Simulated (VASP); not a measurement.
# MgO (Pmmm) in VASP: notebook

MgO is run at these levels: PBE; tasks: single point.

Everything below comes from runs of VASP 6.6.1. Logs are shortened: lines on timing, memory, paths and dates and some standing lists are left out, and cuts for length are marked.

### 1 The cell of the first run

Symmetry: Pmmm, No. 47, orthorhombic system. Conventional cell: a = 2.821 Å, b = 3.185 Å, c = 7.358 Å, α = 90.00°, β = 90.00°, γ = 90.00°. Within 2.5 Å of Mg (site symmetry mm2) lie 4 O at 1.91 to 1.93 Å. Mg (site symmetry mmm) has 4 O at 1.93 Å within 2.6 Å. O (site symmetry mm2) has 4 Mg at 1.91 to 1.93 Å within 2.5 Å. Within 2.6 Å of O (site symmetry mmm) lie 4 Mg at 1.93 Å.

### 2 Single point, PBE

INCAR reads:

```
PREC = Accurate ; ENCUT = 520
EDIFF = 1E-7 ; ISMEAR = 0
SIGMA = 0.1 ; LREAL = False
LASPH = True ; NELM = 100
ALGO = Normal ; ISIF = 2
LWAVE = False ; LCHARG = False
GGA = PE ; NBANDS = 21
```

KPOINTS reads:

```
Automatic mesh
0
Gamma
  6 6 4
```

POSCAR reads:

```
MgO
1.0
    2.8213732800      0.0000000000      0.0000000000
    0.0000000000      3.1846777400      0.0000000000
    0.0000000000      0.0000000000      7.3582453500
Mg O
3 3
Direct
    0.5000000000      0.5000000000      0.1780484600
    0.5000000000      0.5000000000      0.8219515400
    0.0000000000      0.0000000000      0.5000000000
    0.5000000000      0.0000000000      0.3219515400
    0.0000000000      0.5000000000      0.0000000000
    0.5000000000      0.0000000000      0.6780484600
```

Potentials or basis: VASP PAW PBE potentials, release 64 (Mg, O).

The run is started by

```
$ cat potpaw_PBE.64/Mg/POTCAR potpaw_PBE.64/O/POTCAR > POTCAR
$ mpirun -np 1 vasp_std > vasp.out
```

OUTCAR:

```text
PREC = Accurate
   ENCUT = 520
   EDIFF = 1E-7
   ISMEAR = 0
   LREAL = False
   LASPH = True
   NELM = 100
   ISIF = 2
   GGA = PE

 ion  position               nearest neighbor table
   1  0.500  0.500  0.178-   4 1.91   4 1.91   5 1.93   5 1.93   2 2.62   3 3.18   3 3.18   3 3.18
                             3 3.18
   2  0.500  0.500  0.822-   6 1.91   6 1.91   5 1.93   5 1.93   1 2.62   3 3.18   3 3.18   3 3.18
                             3 3.18
   3  0.000  0.000  0.500-   4 1.93   6 1.93   4 1.93   6 1.93   1 3.18   2 3.18   1 3.18   2 3.18
                             1 3.18   2 3.18   1 3.18   2 3.18
   4  0.500  0.000  0.322-   1 1.91   1 1.91   3 1.93   3 1.93
   5  0.000  0.500  0.000-   1 1.93   2 1.93   1 1.93   2 1.93
   6  0.500  0.000  0.678-   2 1.91   2 1.91   3 1.93   3 1.93

  LATTYP: Found a simple orthorhombic cell.
 ALAT       =     2.8213732800
 B/A-ratio  =     1.1287686612
 C/A-ratio  =     2.6080368033

  Lattice vectors:

 A1 = (   2.8213732800,   0.0000000000,   0.0000000000)
 A2 = (   0.0000000000,   3.1846777400,   0.0000000000)
 A3 = (   0.0000000000,   0.0000000000,   7.3582453500)

Analysis of symmetry for initial positions (statically):
=====================================================================
 Subroutine PRICEL returns:
 Original cell was already a primitive cell.

 Routine SETGRP: Setting up the symmetry group for a
 simple orthorhombic supercell.

 Subroutine GETGRP returns: Found  8 space group operations
 (whereof  8 operations were pure point group operations)
 out of a pool of  8 trial point group operations.

The static configuration has the point symmetry D_2h.

Analysis of symmetry for dynamics (positions and initial velocities):
=====================================================================
 Subroutine PRICEL returns:
 Original cell was already a primitive cell.

 Routine SETGRP: Setting up the symmetry group for a
 simple orthorhombic supercell.

 Subroutine GETGRP returns: Found  8 space group operations
 (whereof  8 operations were pure point group operations)
 out of a pool of  8 trial point group operations.

The dynamic configuration has the point symmetry D_2h.

 Subroutine INISYM returns: Found  8 space group operations
 (whereof  8 operations are pure point group operations),
 and found     1 'primitive' translations

[... 100 lines left out ...]
   ENCUT  =  520.0 eV  38.22 Ry    6.18 a.u.   5.25  5.92 13.68*2*pi/ulx,y,z
   NELM   =    100;   NELMIN=  2; NELMDL= -5     # of ELM steps
   EDIFF  = 0.1E-06   stopping-criterion for ELM
   LREAL  =      F    real-space projection
   EDIFFG = 0.1E-05   stopping-criterion for IOM
   NSW    =      0    number of steps for IOM
   IBRION =     -1    ionic relax: 0-MD 1-quasi-New 2-CG
   NFREE  =      0    steps in history (QN), initial steepest desc. (CG)
   ISIF   =      2    stress and relaxation
   ISYM   =      2    0-nonsym 1-usesym 2-fastsym
   POTIM  = 0.5000    time-step for ionic-motion
   TEBEG  =    0.0;   TEEND  =   0.0 temperature during run
   PSTRESS=    0.0 pullay stress
   NELECT =      24.0000    total number of electrons
   NUPDOWN=      -1.0000    fix difference up-down
   EMIN   =  10.00;   EMAX   =-10.00  energy-range for DOS
   EFERMI =   0.00;   METHOD = LEGACY
   ISMEAR =     0;   SIGMA  =   0.10  broadening in eV -4-tet -1-fermi 0-gaus
   EFERMI_NEDOS =   21; number of points for ismear=-14 and -15
   IALGO  =     38    algorithm
   IMIX   =      4    mixing-type and parameters
     AMIX     =   0.40;   BMIX     =  1.00
     AMIX_MAG =   1.60;   BMIX_MAG =  1.00
  volume/ion in A,a.u.               =      11.02        74.36
  Fermi-wavevector in a.u.,A,eV,Ry     =   1.167827  2.206873 18.555893  1.363820
  Thomas-Fermi vector in A             =   2.304322
   LORBIT       =      0    0 simple, 1 ext, 2 COOP (PROOUT), +10 PAW based schemes
   GGA     = PE    functional components
   LHFCALC =     F    Hartree Fock is set to
   AEXX    =    0.0000 exact exchange contribution
   IVDW    =     0    specifies the selected vdW correction
   LEPSILON=     F    determine dielectric tensor
   LRPA    =     F    only Hartree local field effects (RPA)
 non-spin polarized calculation
 Gauss-broadening in eV      SIGMA  =   0.10
  energy-cutoff  :      520.00
  volume of cell :       66.12
 maximum number of plane-waves:      1806
 NGX is ok and might be reduce to    24
   NGX = 11   NGY = 11   NGZ = 27

 number of electron      23.9999999 magnetization

 Free energy of the ion-electron system (eV)
  ---------------------------------------------------
  ext. energy  EPLUGINS =         0.00000000
  ---------------------------------------------------
  free energy    TOTEN  =       -33.21527452 eV

  energy without entropy =      -33.21527452  energy(sigma->0) =      -33.21527452

 E-fermi :   3.4115     XC(G=0): -10.0308

 val. band max:        2.8886293817   @ k =   0.5000   0.0000   0.5000
 cond. band min:       3.8369854123   @ k =   0.0000   0.0000   0.0000
 fundamental gap:      0.9483560306
 Fermi energy:         3.4115039509

 k-point     1 :       0.0000    0.0000    0.0000
  band No.  band energies     occupation
      1     -15.2120      2.00000
      2     -14.5657      2.00000
      3     -13.6049      2.00000
      4      -1.8857      2.00000
      5      -0.8386      2.00000
      6      -0.0182      2.00000
[... 565 lines left out ...]
     20      15.3705      0.00000
     21      15.8345      0.00000

 [... further k-points ...]
[... 5 lines left out ...]
  --------------------------------------------------------------------------------------
  -------------------------------------------------------------------------------------
  Total        9.9969632      4.3741114      9.4177758     -0.0000000      0.0000000      0.0000000
  in kB      242.2581343    105.9985957    228.2225859     -0.0000000      0.0000000      0.0000000
  external PRESSURE =     192.1597720 kB  Pullay stress =       0.0000000 kB

 VOLUME and BASIS-vectors are now :
 -----------------------------------------------------------------------------
  energy-cutoff  :      520.00
  volume of cell :       66.12
      direct lattice vectors                 reciprocal lattice vectors
     2.821373280  0.000000000  0.000000000     0.354437326  0.000000000  0.000000000
     0.000000000  3.184677740  0.000000000     0.000000000  0.314003514  0.000000000
     0.000000000  0.000000000  7.358245350     0.000000000  0.000000000  0.135901965

 POSITION                                       TOTAL-FORCE (eV/Angst)
 -----------------------------------------------------------------------------------
      1.41069      1.59234      1.31012         0.000000      0.000000     -1.068948
      1.41069      1.59234      6.04812         0.000000      0.000000      1.068948
      0.00000      0.00000      3.67912         0.000000      0.000000     -0.000000
      1.41069      0.00000      2.36900         0.000000      0.000000      0.167567
      0.00000      1.59234      0.00000         0.000000      0.000000     -0.000000
      1.41069      0.00000      4.98925         0.000000     -0.000000     -0.167567
 -----------------------------------------------------------------------------------
    total drift:                                0.000000      0.000000      0.000000

  FREE ENERGIE OF THE ION-ELECTRON SYSTEM (eV)
  ---------------------------------------------------
  free  energy   TOTEN  =       -33.2152745183 eV

  energy  without entropy=      -33.2152745183  energy(sigma->0) =      -33.21527452
```

It took 33 s on 1 thread of Intel Xeon Platinum 8488C (Sapphire Rapids), shared host; peak memory 0.2 GiB.

What came out:

```yaml
Free_energy: -33.2153 eV
Pressure: 19.2 GPa
Largest_force: 1.069 eV/Å
Band_gap_on_the_k_mesh: 0.95 eV, indirect (least direct gap 1.41 eV)
```

Forces on the atoms (eV/Å):
```
Mg   0.000  0.000 -1.069
Mg   0.000  0.000  1.069
Mg   0.000  0.000  0.000
O    0.000  0.000  0.168
O    0.000  0.000  0.000
O    0.000  0.000 -0.168
```

Caveat: forces of over 1 eV/Å act on the atoms, so gaps and moduli don't describe the material at rest.

### 3 Single point, PBE

This run uses another cell than the first one, of 12.48 Å³/atom, 1.132 times its volume.

INCAR reads:

```
SYSTEM = MgO
ALGO = Normal ; EDIFF = 1E-6
ENCUT = 520 ; GGA = PE
ISIF = 2 ; ISMEAR = 0
LASPH = .True. ; LCHARG = .True.
LELF = .True. ; LREAL = .False.
LVHAR = .True. ; LWAVE = .False.
NBANDS = 21 ; NELM = 60
PREC = Accurate ; SIGMA = 0.1
```

KPOINTS reads:

```
k-points
0
Gamma
  6 6 4
  0 0 0
```

POSCAR reads:

```
MgO
1.0
    2.9780174376      0.0000000000      0.0000000000
    0.0000000000      3.2317966069      0.0000000000
    0.0000000000      0.0000000000      7.7776497296
Mg O
3 3
Direct
    0.5000000000      0.5000000000      0.1709481063
    0.5000000000      0.5000000000      0.8290518937
    0.0000000000      0.0000000000      0.5000000000
    0.5000000000      0.0000000000      0.3243095296
    0.0000000000      0.5000000000      0.0000000000
    0.5000000000      0.0000000000      0.6756904704
```

Potentials or basis: VASP PAW PBE potentials, release 64 (Mg, O).

The run is started by

```
$ cat potpaw_PBE.64/Mg/POTCAR potpaw_PBE.64/O/POTCAR > POTCAR
$ mpirun -np 1 vasp_std > vasp.out
```

OUTCAR:

```text
SYSTEM = MgO
   EDIFF = 1E-6
   ENCUT = 520
   GGA = PE
   ISIF = 2
   ISMEAR = 0
   LASPH = .True.
   LREAL = .False.
   NELM = 60
   PREC = Accurate

 ion  position               nearest neighbor table
   1  0.500  0.500  0.171-   5 2.00   5 2.00   4 2.01   4 2.01   2 2.66   3 3.37   3 3.37   3 3.37
                             3 3.37
   2  0.500  0.500  0.829-   5 2.00   5 2.00   6 2.01   6 2.01   1 2.66   3 3.37   3 3.37   3 3.37
                             3 3.37
   3  0.000  0.000  0.500-   4 2.02   6 2.02   4 2.02   6 2.02   1 3.37   2 3.37   1 3.37   2 3.37
                             1 3.37   2 3.37   1 3.37   2 3.37
   4  0.500  0.000  0.324-   1 2.01   1 2.01   3 2.02   3 2.02
   5  0.000  0.500  0.000-   1 2.00   2 2.00   1 2.00   2 2.00
   6  0.500  0.000  0.676-   2 2.01   2 2.01   3 2.02   3 2.02

  LATTYP: Found a simple orthorhombic cell.
 ALAT       =     2.9780174376
 B/A-ratio  =     1.0852174894
 C/A-ratio  =     2.6116871014

  Lattice vectors:

 A1 = (   2.9780174376,   0.0000000000,   0.0000000000)
 A2 = (   0.0000000000,   3.2317966069,   0.0000000000)
 A3 = (   0.0000000000,   0.0000000000,   7.7776497296)

Analysis of symmetry for initial positions (statically):
=====================================================================
[... 182 lines left out ...]

 val. band max:        1.8502112784   @ k =   0.5000   0.0000   0.5000
 cond. band min:       3.0959925902   @ k =   0.0000   0.0000   0.0000
 fundamental gap:      1.2457813117
 Fermi energy:         2.2916432746

 k-point     1 :       0.0000    0.0000    0.0000
  band No.  band energies     occupation
      1     -15.2878      2.00000
      2     -14.7758      2.00000
      3     -14.4212      2.00000
      4      -2.1673      2.00000
      5      -1.5268      2.00000
      6      -0.1165      2.00000
[... 565 lines left out ...]
     20      13.9618      0.00000
     21      14.0670      0.00000

 [... further k-points ...]
[... 5 lines left out ...]
  --------------------------------------------------------------------------------------
  -------------------------------------------------------------------------------------
  Total       -0.0824168     -0.0810847     -0.1081262      0.0000000      0.0000000      0.0000000
  in kB       -1.7640319     -1.7355216     -2.3143124      0.0000000      0.0000000      0.0000000
  external PRESSURE =      -1.9379553 kB  Pullay stress =       0.0000000 kB

 VOLUME and BASIS-vectors are now :
 -----------------------------------------------------------------------------
  energy-cutoff  :      520.00
  volume of cell :       74.85
      direct lattice vectors                 reciprocal lattice vectors
     2.978017438  0.000000000  0.000000000     0.335793870  0.000000000  0.000000000
     0.000000000  3.231796607  0.000000000     0.000000000  0.309425413  0.000000000
     0.000000000  0.000000000  7.777649730     0.000000000  0.000000000  0.128573545

 POSITION                                       TOTAL-FORCE (eV/Angst)
 -----------------------------------------------------------------------------------
      1.48901      1.61590      1.32957         0.000000     -0.000000     -0.016016
      1.48901      1.61590      6.44808         0.000000     -0.000000      0.016016
      0.00000      0.00000      3.88882         0.000000     -0.000000      0.000000
      1.48901      0.00000      2.52237         0.000000      0.000000      0.004865
      0.00000      1.61590      0.00000         0.000000     -0.000000      0.000000
      1.48901      0.00000      5.25528         0.000000      0.000000     -0.004865
 -----------------------------------------------------------------------------------
    total drift:                                0.000000      0.000000      0.000000

  FREE ENERGIE OF THE ION-ELECTRON SYSTEM (eV)
  ---------------------------------------------------
  free  energy   TOTEN  =       -33.8193958307 eV

  energy  without entropy=      -33.8193958307  energy(sigma->0) =      -33.81939583
```

OSZICAR:

```text
N       E                     dE             d eps       ncg     rms          rms(c)
DAV:   1     0.111839313010E+03    0.11184E+03   -0.11580E+04  2016   0.101E+03
DAV:   2    -0.321120946282E+02   -0.14395E+03   -0.13749E+03  2584   0.220E+02
DAV:   3    -0.407720466538E+02   -0.86600E+01   -0.86281E+01  2462   0.572E+01
DAV:   4    -0.408241477755E+02   -0.52101E-01   -0.52092E-01  2350   0.512E+00
DAV:   5    -0.408244318195E+02   -0.28404E-03   -0.28404E-03  2431   0.370E-01    0.145E+01
DAV:   6    -0.340517375819E+02    0.67727E+01   -0.25017E+01  2234   0.303E+01    0.506E+00
DAV:   7    -0.338973209003E+02    0.15442E+00   -0.43164E-01  2301   0.447E+00    0.283E+00
DAV:   8    -0.338216664993E+02    0.75654E-01   -0.21347E-01  2402   0.440E+00    0.606E-01
DAV:   9    -0.338184328882E+02    0.32336E-02   -0.16567E-02  2301   0.890E-01    0.200E-01
DAV:  10    -0.338198106363E+02   -0.13777E-02   -0.46998E-03  2378   0.415E-01    0.197E-01
DAV:  11    -0.338193896485E+02    0.42099E-03   -0.15164E-03  2435   0.307E-01    0.277E-02
DAV:  12    -0.338193954972E+02   -0.58487E-05   -0.13839E-04  2432   0.840E-02    0.119E-02
DAV:  13    -0.338193961350E+02   -0.63781E-06   -0.15539E-05  2407   0.249E-02    0.346E-03
DAV:  14    -0.338193958307E+02    0.30436E-06   -0.48192E-07  1522   0.509E-03
   1 F= -.33819396E+02 E0= -.33819396E+02  d E =-.539692E-11
```

stdout:

```text
POSCAR found type information on POSCAR MgO
 POSCAR found :  2 types and       6 ions
 scaLAPACK will be used
 LDA part: xc-table for (Slater+PW92), standard interpolation
 POSCAR, INCAR and KPOINTS ok, starting setup
 FFT: planning ... GRIDC
 FFT: planning ... GRID_SOFT
 FFT: planning ... GRID
 WAVECAR not read
 entering main loop
```

Wall time 32 s (1 thread of Intel Xeon Platinum 8488C (Sapphire Rapids), shared host); peak memory 0.21 GiB.

What came out:

| Property | Result |
| --- | --- |
| Free energy | -33.8194 eV |
| Pressure | -0.2 GPa |
| Largest force | 0.016 eV/Å |
| Band gap on the k mesh | 1.25 eV, indirect (least direct gap 1.60 eV) |

Forces on the atoms (eV/Å):
```
Mg   0.000  0.000 -0.016
Mg   0.000  0.000  0.016
Mg   0.000  0.000  0.000
O    0.000  0.000  0.005
O    0.000  0.000  0.000
O    0.000  0.000 -0.005
```

A k mesh can miss the band edges.

### 4 Single point, PBE

This run uses another cell than the first one, of 12.49 Å³/atom, 1.134 times its volume.

INCAR reads:

```
SYSTEM = MgO
PREC     = Accurate       ! precision mode
ENCUT    = 520            ! plane-wave cutoff, eV
EDIFF    = 1E-6           ! SCF threshold, eV
ISMEAR   = 0              ! smearing method
SIGMA    = 0.02           ! smearing width, eV
LREAL    = .False.        ! projectors in reciprocal space
LASPH    = .True.         ! aspherical terms in the spheres
NELM     = 60             ! most SCF steps
ALGO     = Normal         ! electronic algorithm
ISIF     = 2              ! what is computed and relaxed
LWAVE    = .False.        ! write WAVECAR
LCHARG   = .True.         ! write CHGCAR
GGA      = PE             ! functional
LELF     = .True.         ! ELF
LVHAR    = .True.       
NBANDS   = 21             ! bands
```

KPOINTS reads:

```
Automatic mesh
0
Gamma
  10 8 4
  0 0 0
```

POSCAR reads:

```
MgO
1.0
    2.9791937087      0.0000000000      0.0000000000
    0.0000000000      3.2338018324      0.0000000000
    0.0000000000      0.0000000000      7.7814895254
Mg O
3 3
Direct
    0.5000000000      0.5000000000      0.1709109029
    0.5000000000      0.5000000000      0.8290890971
    0.0000000000      0.0000000000      0.5000000000
    0.5000000000      0.0000000000      0.3243058923
    0.0000000000      0.5000000000      0.0000000000
    0.5000000000      0.0000000000      0.6756941077
```

The run is started by

```
$ cat potpaw_PBE.64/Mg/POTCAR potpaw_PBE.64/O/POTCAR > POTCAR
$ mpirun -np 1 vasp_std > vasp.out
```

Run time: 57 s. Hardware: 1 thread of Intel Xeon Platinum 8488C (Sapphire Rapids), shared host; peak memory 0.25 GiB.

Results (log left out):

- Free energy: -33.8204 eV
- Pressure: -0.4 GPa
- Largest force: 0.009 eV/Å
- Band gap on the k mesh: 1.25 eV, indirect (least direct gap 1.60 eV)

Forces on the atoms (eV/Å):
```
Mg   0.000  0.000 -0.009
Mg   0.000  0.000  0.009
Mg   0.000  0.000  0.000
O    0.000  0.000  0.003
O    0.000  0.000  0.000
O    0.000  0.000 -0.003
```

Stress tensor (GPa, compression positive):
```
-0.33  0.00  0.00
 0.00 -0.32  0.00
 0.00  0.00 -0.41
```

Levels at points of the mesh, in eV from the valence-band top:
```csv
k point,band 8,band 9,band 10,band 11,band 12,band 13,band 14,band 15,band 16,band 17
"(0.00, 0.00, 0.00)",-1.27,-1.16,-1.02,-1.01,-0.36,1.25,4.94,4.99,8.15,10.62
"(0.50, 0.00, 0.00)",-1.81,-1.60,-1.59,-1.31,0.00,5.05,6.88,6.95,8.32,9.09
"(0.00, 0.50, 0.00)",-1.87,-1.61,-1.06,-0.93,-0.86,4.31,7.14,7.40,8.20,8.28
"(0.50, 0.50, 0.00)",-2.80,-2.66,-2.01,-1.34,-1.22,3.28,6.25,6.51,8.62,9.37
"(0.00, 0.00, 0.50)",-1.68,-1.25,-1.11,-0.95,-0.35,1.92,3.64,5.84,8.55,10.96
"(0.50, 0.00, 0.50)",-1.98,-1.60,-1.36,-1.31,0.00,5.06,6.82,6.93,8.66,8.78
"(0.00, 0.50, 0.50)",-2.15,-1.06,-0.93,-0.92,-0.86,4.33,7.04,7.12,8.15,9.02
"(0.50, 0.50, 0.50)",-2.76,-2.44,-2.02,-1.42,-1.16,3.52,5.54,6.72,8.59,9.85
```

(Continued in part 2 of 2.)
